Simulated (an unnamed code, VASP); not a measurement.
# Cross-check of AlAs between VASP and the unnamed code

Wanted: the spread between two codes on one cell, functional and k mesh. The cell is taken from a series of runs on this material, whose earlier steps may have relaxed, scaled, displaced or heated it; both programs get it as it stands.

Calculated with the unnamed code; plane waves, with VASP 6.6.1 beside it; PBE.

## Step 1: Set-up

Symmetry: F-43m, No. 216, cubic system. The conventional cell has a = 5.661 Å, b = 5.661 Å, c = 5.661 Å, α = 90.00°, β = 90.00°, γ = 90.00°. Nearest to Al lie 4 As at 2.45 Å. Nearest to As lie 4 Al at 2.45 Å. Farther neighbours are not listed.

Coordinates:

```
Al As
1.0
     0.00000    2.83040    2.83040
     2.83040    0.00000    2.83040
     2.83040    2.83040    0.00000
Al As
1 1
Cartesian
  0.0000 0.0000 0.0000
  4.2456 4.2456 4.2456
```

## Step 2: VASP: zone-centre phonons, PBE, pair 1

Second derivatives magnify differences that forces hide, and they need a tight electronic threshold.

Lines of VASP's logs that name or quote its potential files are left out.

File INCAR:

```
SYSTEM = AlAs
PREC = Accurate
ENCUT = 500
EDIFF = 1E-08
NELM = 120
ISMEAR = 0
SIGMA = 0.01
LREAL = .FALSE.
ALGO = Normal
GGA = PE
NBANDS = 10
LORBIT = 11
LWAVE = .FALSE.
LCHARG = .FALSE.
ISIF = 2
IBRION = 8
LEPSILON = .TRUE.
LASPH = .TRUE.
GGA_COMPAT = .FALSE.
EFERMI = MIDGAP
KPAR = 2
```

File POSCAR:

```
AlAs
1.0
    0.0000000000      2.8304000000      2.8304000000
    2.8304000000      0.0000000000      2.8304000000
    2.8304000000      2.8304000000      0.0000000000
Al As
1 1
Direct
    0.0000000000      0.0000000000      0.0000000000
    0.7500000000      0.7500000000      0.7500000000
```

File KPOINTS:

```
Automatic mesh
0
Gamma
8 8 8
0 0 0
```

The projector-augmented-wave data sets are Al and As (PBE family, release 64).

Started as:

```
$ mpirun -np 2 vasp_std
```

Numbers of over 12 decimals in the logs are rounded to 6 here.

The program printed:

```text
[banner, memory and clock lines left out]
running    2 mpi-ranks, on    1 nodes
 distrk:  each k-point on    1 cores,    2 groups
 distr:  one band on    1 cores,    1 groups

 POSCAR found type information on POSCAR AlAs
 POSCAR found :  2 types and       2 ions
 LDA part: xc-table for (Slater+PW92), standard interpolation
 POSCAR, INCAR and KPOINTS ok, starting setup
 FFT: planning ... GRIDC
 FFT: planning ... GRID_SOFT
 FFT: planning ... GRID
 WAVECAR not read
 entering main loop
       N       E                     dE             d eps       ncg     rms          rms(c)
DAV:   1     0.135715875136E+02    0.13572E+02   -0.28619E+03   580   0.580E+02
DAV:   2    -0.864634118393E+01   -0.22218E+02   -0.21432E+02   766   0.884E+01
DAV:   3    -0.958927877204E+01   -0.94294E+00   -0.94136E+00   728   0.191E+01
DAV:   4    -0.959614292390E+01   -0.68642E-02   -0.68637E-02   676   0.191E+00
DAV:   5    -0.959626235542E+01   -0.11943E-03   -0.11943E-03   696   0.243E-01    0.322E+00
DAV:   6    -0.940612154439E+01    0.19014E+00   -0.34713E-01   624   0.230E+00    0.187E+00
DAV:   7    -0.937254894889E+01    0.33573E-01   -0.17269E-01   686   0.176E+00    0.679E-01
DAV:   8    -0.937310987434E+01   -0.56093E-03   -0.11322E-02   626   0.539E-01    0.106E-01
DAV:   9    -0.937324349576E+01   -0.13362E-03   -0.38604E-04   686   0.124E-01    0.626E-02
DAV:  10    -0.937337368872E+01   -0.13019E-03   -0.19327E-04   656   0.802E-02    0.856E-03
DAV:  11    -0.937337513639E+01   -0.14477E-05   -0.22700E-05   700   0.203E-02    0.707E-03
DAV:  12    -0.937337501565E+01    0.12073E-06   -0.14698E-06   660   0.706E-03    0.273E-03
DAV:  13    -0.937337508019E+01   -0.64536E-07   -0.69120E-07   642   0.371E-03    0.156E-03
DAV:  14    -0.937337507548E+01    0.47107E-08   -0.36072E-08   648   0.101E-03
   1 F= -.93733751E+01 E0= -.93733751E+01  d E =0.000000E+00
 Linear response reoptimize wavefunctions to high precision
DAV:   1    -0.937337508406E+01   -0.85796E-08   -0.41078E-09   716   0.312E-04
DAV:   2    -0.937337508409E+01   -0.28876E-10   -0.32968E-11   328   0.441E-05
 Linear response G [H, r] |phi>, progress :
  Direction:   1
       N       E                     dE             d eps       ncg     rms
RMM:   1    -0.464115242185E+02   -0.46412E+02    0.19877E+01  1466   0.448E+01
RMM:   2    -0.365404019592E+02    0.98711E+01   -0.38143E+00   952   0.116E+01
RMM:   3    -0.365342345752E+02    0.61674E-02   -0.78919E-02   968   0.162E+00
RMM:   4    -0.365333707471E+02    0.86383E-03   -0.27645E-03  1023   0.274E-01
RMM:   5    -0.365332697477E+02    0.10100E-03   -0.10704E-04  1007   0.555E-02
RMM:   6    -0.365332666653E+02    0.30824E-05   -0.44214E-06  1051   0.127E-02
RMM:   7    -0.365332665978E+02    0.67486E-07    0.23631E-06  1036   0.315E-03
RMM:   8    -0.365332664796E+02    0.11822E-06    0.26203E-05  1098   0.939E-04
RMM:   9    -0.365332665345E+02   -0.54951E-07    0.20808E-05   987   0.401E-04
RMM:  10    -0.365332666205E+02   -0.85953E-07    0.10062E-05   792   0.271E-04
RMM:  11    -0.365332665838E+02    0.36673E-07   -0.30829E-06   634   0.242E-04
RMM:  12    -0.365332665454E+02    0.38434E-07    0.71256E-06   557   0.241E-04
RMM:  13    -0.365332665403E+02    0.50552E-08   -0.17227E-05   446   0.241E-04
RMM:  14    -0.365332666191E+02   -0.78719E-07   -0.19253E-05   425   0.241E-04
 Linear response G [H, r] |phi>, progress :
  Direction:   2
       N       E                     dE             d eps       ncg     rms
RMM:   1    -0.471938341567E+02   -0.47194E+02   -0.19733E+01  1454   0.435E+01
RMM:   2    -0.378743545142E+02    0.93195E+01   -0.31554E+00   953   0.108E+01
RMM:   3    -0.378760280844E+02   -0.16736E-02   -0.66903E-02   976   0.148E+00
RMM:   4    -0.378751024521E+02    0.92563E-03   -0.25418E-03  1028   0.255E-01
RMM:   5    -0.378750008276E+02    0.10162E-03   -0.97599E-05  1015   0.519E-02
RMM:   6    -0.378749977326E+02    0.30950E-05   -0.50426E-06  1050   0.117E-02
RMM:   7    -0.378749976369E+02    0.95632E-07   -0.58827E-06  1043   0.291E-03
RMM:   8    -0.378749972217E+02    0.41521E-06   -0.19343E-05  1096   0.892E-04
RMM:   9    -0.378749974573E+02   -0.23559E-06   -0.13877E-05   985   0.410E-04
RMM:  10    -0.378749976077E+02   -0.15033E-06    0.12218E-05   772   0.294E-04
RMM:  11    -0.378749977011E+02   -0.93444E-07   -0.21428E-06   646   0.270E-04
RMM:  12    -0.378749977021E+02   -0.99386E-09    0.37087E-06   556   0.269E-04
RMM:  13    -0.378749977019E+02    0.23253E-09    0.59279E-06   455   0.269E-04
 Linear response G [H, r] |phi>, progress :
  Direction:   3
       N       E                     dE             d eps       ncg     rms
RMM:   1    -0.250305883512E+02   -0.25031E+02    0.19406E+02  1374   0.420E+01
RMM:   2    -0.230769311195E+02    0.19537E+01   -0.27650E+00   944   0.971E+00
RMM:   3    -0.230820894505E+02   -0.51583E-02   -0.61659E-02   950   0.139E+00
RMM:   4    -0.230823576176E+02   -0.26817E-03   -0.13222E-03  1012   0.240E-01
[...]
RMM:  12    -0.230823804598E+02    0.32990E-08    0.97362E-08   505   0.254E-04
 Linear response to external field (no local field effect), progress :
  Direction:   1
       N       E                     dE             d eps       ncg     rms          rms(c)
RMM:   1    -0.140344145770E+01   -0.14034E+01   -0.61164E+00  1310   0.352E+00
[...]
RMM:   9    -0.121429119897E+01    0.21161E-05   -0.11085E-07  3230   0.168E-03    0.132E-04
RMM:  10    -0.121429413558E+01   -0.29366E-05    0.32609E-08  3323   0.384E-04    0.611E-05
RMM:  11    -0.121429217848E+01    0.19571E-05    0.40805E-07  2965   0.116E-04    0.124E-05
RMM:  12    -0.121429249533E+01   -0.31685E-06    0.67499E-07  1813   0.506E-05    0.639E-06
 change of polarisation eV/A/(eV/A) component  1 :     2.200     0.719     0.363
 dielectric tensor                  component  1 :     9.777     2.869     1.449
 Linear response to external field, progress :
  Direction:   2
       N       E                     dE             d eps       ncg     rms          rms(c)
RMM:   1    -0.114056844236E+01   -0.11406E+01   -0.48879E+00  4293   0.319E+00
RMM:   2    -0.116918457852E+01   -0.28616E-01   -0.13196E-02  3082   0.578E-01    0.146E+00
RMM:   3    -0.113222302495E+01    0.36962E-01   -0.33042E-02  3081   0.839E-01    0.832E-01
RMM:   4    -0.118857441979E+01   -0.56351E-01   -0.36448E-02  3087   0.942E-01    0.168E-01
RMM:   5    -0.121241353576E+01   -0.23839E-01   -0.13711E-03  3126   0.234E-01    0.257E-02
RMM:   6    -0.121307367707E+01   -0.66014E-03   -0.47650E-05  3248   0.352E-02    0.156E-02
RMM:   7    -0.121427020514E+01   -0.11965E-02   -0.23736E-05  3088   0.285E-02    0.187E-03
RMM:   8    -0.121429373403E+01   -0.23529E-04   -0.12542E-06  3341   0.363E-03    0.543E-04
RMM:   9    -0.121429161307E+01    0.21210E-05   -0.20923E-07  3243   0.168E-03    0.132E-04
RMM:  10    -0.121429455445E+01   -0.29414E-05   -0.17073E-07  3303   0.385E-04    0.611E-05
RMM:  11    -0.121429263501E+01    0.19194E-05   -0.12971E-07  2975   0.115E-04    0.131E-05
RMM:  12    -0.121429294347E+01   -0.30846E-06   -0.69795E-07  1774   0.513E-05    0.637E-06
 change of polarisation eV/A/(eV/A) component  2 :     0.692     2.200     0.346
 dielectric tensor                  component  2 :     2.761     9.777     1.382
 Linear response to external field, progress :
  Direction:   3
       N       E                     dE             d eps       ncg     rms          rms(c)
RMM:   1    -0.114162175715E+01   -0.11416E+01   -0.48985E+00  4288   0.319E+00
RMM:   2    -0.116918767197E+01   -0.27566E-01   -0.13125E-02  3090   0.578E-01    0.146E+00
RMM:   3    -0.113222540161E+01    0.36962E-01   -0.32983E-02  3083   0.839E-01    0.832E-01
RMM:   4    -0.118858019117E+01   -0.56355E-01   -0.36415E-02  3087   0.942E-01    0.168E-01
RMM:   5    -0.121241062307E+01   -0.23830E-01   -0.13711E-03  3131   0.234E-01    0.257E-02
RMM:   6    -0.121307465507E+01   -0.66403E-03   -0.47732E-05  3248   0.352E-02    0.156E-02
RMM:   7    -0.121427003956E+01   -0.11954E-02   -0.23673E-05  3090   0.285E-02    0.187E-03
RMM:   8    -0.121429371798E+01   -0.23678E-04   -0.11896E-06  3346   0.363E-03    0.544E-04
RMM:   9    -0.121429165322E+01    0.20648E-05   -0.11835E-07  3235   0.168E-03    0.133E-04
RMM:  10    -0.121429459532E+01   -0.29421E-05    0.13503E-08  3305   0.385E-04    0.610E-05
RMM:  11    -0.121429266579E+01    0.19295E-05    0.46669E-07  2985   0.115E-04    0.132E-05
RMM:  12    -0.121429298262E+01   -0.31683E-06    0.21384E-06  1790   0.507E-05    0.635E-06
 change of polarisation eV/A/(eV/A) component  3 :     0.551     0.531     2.200
 dielectric tensor                  component  3 :     2.200     2.118     9.777
 Linear response DOF=           2
 Linear response progress:
  Degree of freedom:   1/  2
       N       E                     dE             d eps       ncg     rms          rms(c)
RMM:   1    -0.706626304347E-02   -0.70663E-02    0.13364E-03  4519   0.544E-01
RMM:   2    -0.599017560217E-02    0.10761E-02   -0.64682E-04  2953   0.138E-01    0.469E-02
RMM:   3    -0.591578429299E-02    0.74391E-04   -0.32636E-05  3118   0.312E-02    0.295E-02
RMM:   4    -0.587226637215E-02    0.43518E-04   -0.56616E-05  2965   0.308E-02    0.237E-03
RMM:   5    -0.585763969723E-02    0.14627E-04   -0.40910E-06  3184   0.415E-03    0.965E-04
RMM:   6    -0.585174001300E-02    0.58997E-05   -0.47357E-07  3159   0.169E-03    0.350E-04
RMM:   7    -0.585109146170E-02    0.64855E-06    0.33494E-07  3185   0.515E-04    0.100E-04
RMM:   8    -0.585092057765E-02    0.17088E-06    0.61941E-07  3236   0.146E-04    0.324E-05
RMM:   9    -0.585090323877E-02    0.17339E-07    0.68153E-07  3258   0.505E-05    0.611E-06
RMM:  10    -0.585089250480E-02    0.10734E-07    0.57001E-07  3345   0.162E-05    0.242E-06
RMM:  11    -0.585090525126E-02   -0.12746E-07    0.54589E-07  3413   0.767E-06    0.737E-07
RMM:  12    -0.585090328771E-02    0.19636E-08    0.55291E-07  2765   0.482E-06    0.206E-07
RMM:  13    -0.585090229638E-02    0.99133E-09    0.57259E-07  1638   0.433E-06    0.185E-08
 first order change of Fermi-energy   0.92717E+00
 force on displaced ion       1 direction 1 :  -9.522   0.000   0.000
 Born effective charge ion    1 direction 1 :   2.102   0.000   0.000
 Linear response progress:
  Degree of freedom:   2/  2
       N       E                     dE             d eps       ncg     rms          rms(c)
RMM:   1    -0.446986076042E-01   -0.44699E-01    0.87011E-02  4246   0.116E+00
RMM:   2    -0.448883986361E-01   -0.18979E-03   -0.10187E-03  3020   0.192E-01    0.859E-02
RMM:   3    -0.450931602025E-01   -0.20476E-03   -0.10420E-04  3127   0.414E-02    0.498E-02
RMM:   4    -0.455704323022E-01   -0.47727E-03   -0.85376E-05  3082   0.393E-02    0.642E-03
RMM:   5    -0.455661869799E-01    0.42453E-05   -0.64994E-06  3214   0.798E-03    0.227E-03
RMM:   6    -0.455590522195E-01    0.71348E-05   -0.25495E-07  3311   0.109E-03    0.138E-03
RMM:   7    -0.455551371927E-01    0.39150E-05   -0.34022E-07  3199   0.880E-04    0.106E-04
RMM:   8    -0.455551293058E-01    0.78868E-08   -0.29984E-07  3322   0.181E-04    0.564E-05
RMM:   9    -0.455553049496E-01   -0.17564E-06   -0.26602E-07  3296   0.787E-05    0.959E-06
RMM:  10    -0.455553223855E-01   -0.17436E-07   -0.25472E-07  3493   0.211E-05    0.555E-06
RMM:  11    -0.455553315604E-01   -0.91749E-08   -0.23554E-07  3261   0.150E-05    0.104E-06
RMM:  12    -0.455553358904E-01   -0.43300E-08   -0.27408E-07  2790   0.127E-05    0.536E-07
RMM:  13    -0.455553356007E-01    0.28964E-09   -0.26749E-07  1873   0.124E-05    0.483E-08
 first order change of Fermi-energy  -0.92684E+00
 force on displaced ion       2 direction 1 :  -9.520   0.000   0.000
 Born effective charge ion    2 direction 1 :  -2.186   0.000   0.000
 Born effective charges drift removed
 Linear response finished
```

Parts of OUTCAR (step 2):

```text
ion  position               nearest neighbor table
   1  0.000  0.000  0.000-   2 2.45   2 2.45   2 2.45   2 2.45
   2  0.750  0.750  0.750-   1 2.45   1 2.45   1 2.45   1 2.45

  LATTYP: Found a face centered cubic cell.
 ALAT       =     5.6608000000

 Subroutine GETGRP returns: Found 24 space group operations
 (whereof 24 operations were pure point group operations)

The static configuration has the point symmetry T_d .

 Found     29 irreducible k-points:

   k-points           NKPTS =     29   k-points in BZ     NKDIM =     29   number of bands    NBANDS=     10

   dimension x,y,z NGX =    30 NGY =   30 NGZ =   30
   dimension x,y,z NGXF=    60 NGYF=   60 NGZF=   60

   ENCUT  =  500.0 eV  36.75 Ry    6.06 a.u.   7.30  7.30  7.30*2*pi/ulx,y,z

   NELECT =       8.0000    total number of electrons

 k-points in reciprocal lattice and weights: Automatic mesh
   0.00000000  0.00000000  0.00000000       0.002
   0.12500000  0.00000000  0.00000000       0.016
   0.25000000  0.00000000  0.00000000       0.016
   0.37500000  0.00000000  0.00000000       0.016
   0.50000000  0.00000000  0.00000000       0.008
   0.12500000  0.12500000  0.00000000       0.012
   0.25000000  0.12500000  0.00000000       0.047
   0.37500000  0.12500000  0.00000000       0.047
   0.50000000  0.12500000  0.00000000       0.047
[...]
-0.37500000  0.50000000  0.12500000       0.023
  -0.25000000  0.50000000  0.25000000       0.012

 average (electrostatic) potential at core
       1 -76.1797       2 -49.5690

  Total        0.7835269      0.7835269      0.7835269      0.0000000     -0.0000000      0.0000000
  in kB       27.6815927     27.6815927     27.6815927      0.0000000     -0.0000000      0.0000000
  external PRESSURE =      27.6815927 kB  Pullay stress =       0.0000000 kB

  energy-cutoff  :      500.00
  volume of cell :       45.35
      direct lattice vectors                 reciprocal lattice vectors
     0.000000000  2.830400000  2.830400000    -0.176653477  0.176653477  0.176653477
     2.830400000  0.000000000  2.830400000     0.176653477 -0.176653477  0.176653477
     2.830400000  2.830400000  0.000000000     0.176653477  0.176653477 -0.176653477

 POSITION                                       TOTAL-FORCE (eV/Angst)
 -----------------------------------------------------------------------------------
      0.00000      0.00000      0.00000        -0.000000      0.000000     -0.000000
      4.24560      4.24560      4.24560         0.000000     -0.000000      0.000000
 -----------------------------------------------------------------------------------
    total drift:                                0.000000      0.000000      0.000000

 MACROSCOPIC STATIC DIELECTRIC TENSOR (including local field effects in DFT)
 ------------------------------------------------------
           9.776930    -0.000000     0.000000
           0.000000     9.776930     0.000000
          -0.000000     0.000000     9.776930
 ------------------------------------------------------

 PIEZOELECTRIC TENSOR (including local field effects)  for field in x, y, z        (C/m^2)
          XX          YY          ZZ          XY          YZ          ZX
  --------------------------------------------------------------------------------
  x     0.00000    -0.00000    -0.00000     0.00000     0.66828     0.00000
  y     0.00000     0.00000     0.00000     0.00000     0.00000     0.66828
  z    -0.00000    -0.00000     0.00000     0.66828     0.00000     0.00000

 BORN EFFECTIVE CHARGES (including local field effects) (in |e|, cummulative output)
 ---------------------------------------------------------------------------------
 ion    1
    1     2.14647     0.00000     0.00000
    2    -0.00000     2.14647     0.00000
    3     0.00000     0.00000     2.14647
 ion    2
    1    -2.14647     0.00000     0.00000
    2     0.00000    -2.14647     0.00000
    3     0.00000     0.00000    -2.14647

 Eigenvectors and eigenvalues of the dynamical matrix
 ----------------------------------------------------

   1 f  =   10.830735 THz    68.051516 2PiTHz  361.274438 cm-1    44.792301 meV
             X         Y         Z           dx          dy          dz
      0.000000  0.000000  0.000000     0.857482   -0.000000    0.000000
      4.245600  4.245600  4.245600    -0.514514    0.000000    0.000000

   2 f  =   10.830735 THz    68.051516 2PiTHz  361.274438 cm-1    44.792301 meV
             X         Y         Z           dx          dy          dz
      0.000000  0.000000  0.000000    -0.000000    0.857482    0.000000
      4.245600  4.245600  4.245600    -0.000000   -0.514514    0.000000

   3 f  =   10.830735 THz    68.051516 2PiTHz  361.274438 cm-1    44.792301 meV
             X         Y         Z           dx          dy          dz
      0.000000  0.000000  0.000000    -0.000000   -0.000000    0.857482
      4.245600  4.245600  4.245600     0.000000    0.000000   -0.514514

   4 f/i=    0.000576 THz     0.003622 2PiTHz    0.019227 cm-1     0.002384 meV
             X         Y         Z           dx          dy          dz
      0.000000  0.000000  0.000000     0.514514   -0.000000    0.000000
      4.245600  4.245600  4.245600     0.857482    0.000000    0.000000

   5 f/i=    0.000576 THz     0.003622 2PiTHz    0.019227 cm-1     0.002384 meV
             X         Y         Z           dx          dy          dz
      0.000000  0.000000  0.000000    -0.000000   -0.514514   -0.000000
      4.245600  4.245600  4.245600    -0.000000   -0.857482    0.000000

   6 f/i=    0.000576 THz     0.003622 2PiTHz    0.019227 cm-1     0.002384 meV
             X         Y         Z           dx          dy          dz
      0.000000  0.000000  0.000000     0.000000    0.000000   -0.514514
      4.245600  4.245600  4.245600     0.000000    0.000000   -0.857482

 MACROSCOPIC STATIC DIELECTRIC TENSOR IONIC CONTRIBUTION
 ------------------------------------------------------
           1.930963    -0.000000     0.000000
          -0.000000     1.930963     0.000000
           0.000000     0.000000     1.930963
 ------------------------------------------------------

 ELASTIC MODULI CONTR FROM IONIC RELAXATION (kBar)
 Direction    XX          YY          ZZ          XY          YZ          ZX
 --------------------------------------------------------------------------------
 XX          -0.0000     -0.0000     -0.0000     -0.0000      0.0000     -0.0000
 YY          -0.0000     -0.0000     -0.0000     -0.0000     -0.0000      0.0000
 ZZ          -0.0000     -0.0000     -0.0000     -0.0000     -0.0000     -0.0000
 XY          -0.0000     -0.0000     -0.0000   -252.5825     -0.0000     -0.0000
 YZ           0.0000     -0.0000     -0.0000     -0.0000   -252.5825      0.0000
 ZX          -0.0000      0.0000     -0.0000     -0.0000      0.0000   -252.5825
 --------------------------------------------------------------------------------

 PIEZOELECTRIC TENSOR IONIC CONTR  for field in x, y, z        (C/m^2)
          XX          YY          ZZ          XY          YZ          ZX
  --------------------------------------------------------------------------------
  x     0.00000    -0.00000    -0.00000     0.00000    -0.65714     0.00000
  y    -0.00000     0.00000    -0.00000     0.00000     0.00000    -0.65714
  z    -0.00000    -0.00000    -0.00000    -0.65714    -0.00000    -0.00000
```

## Rerun: too coarse a k mesh for the dielectric tensor

The dielectric tensor of VASP's phonon run in step 2 comes from a 8×8×8 mesh. It converges far more slowly with the k mesh than the energy does, because the transitions with the least energy weigh most and often lie in a small part of the zone. VASP doesn't warn of that, so only denser meshes can show it.

The rerun has a denser mesh (without the modes, to save time). Changes to INCAR:

```diff
-IBRION = 8
-KPAR = 2
+KPAR = 8
```

KPOINTS:

```
Automatic mesh
0
Gamma
16 16 16
0 0 0
```

KPAR shares the k points among the ranks. The runs of the test:

| run | k mesh | ε∞ xx | Born charge xx of the first Al (e) | Born charge xx of the first As (e) |
| --- | --- | --- | --- | --- |
| first run | 8×8×8 | 9.777 | 2.146 | -2.146 |
| the same again | 8×8×8 | 9.777 | 2.146 | -2.146 |
| test | 12×12×12 | 9.341 | 2.121 | -2.121 |
| rerun | 16×16×16 | 9.300 | 2.120 | -2.120 |

The last two rows agree within 0.041 in ε∞ and 0.002 e, so these results are converged in this setting to about that. The first run was on 2 MPI ranks of Intel Xeon Platinum 8559C (Emerald Rapids), shared host. The new runs used another build of VASP 6.6.1, on 8 MPI ranks of AMD EPYC (Zen 3) in a virtual machine, shared host.

ε∞ xx goes from 9.777 to 9.300 (-4.9 %). The new values replace the first ones. The other numbers above are still those of the first settings.

(Part 1 of 3 ends here.)

[Lines on the potential files, build, host, timing and source positions are cut from VASP's logs without a mark.]

[Logs are printed without paths, hosts, clocks, repeated set-up lines and the standing remarks that a program may print on its own settings, such as how far it seeks lower states.]

[Hosts, paths, dates, database ids (printed as entryN), source tags and the programs' standing remarks are cut or masked in the printed files.]

[VASP runs that did not converge can be left out without a line of their own.]
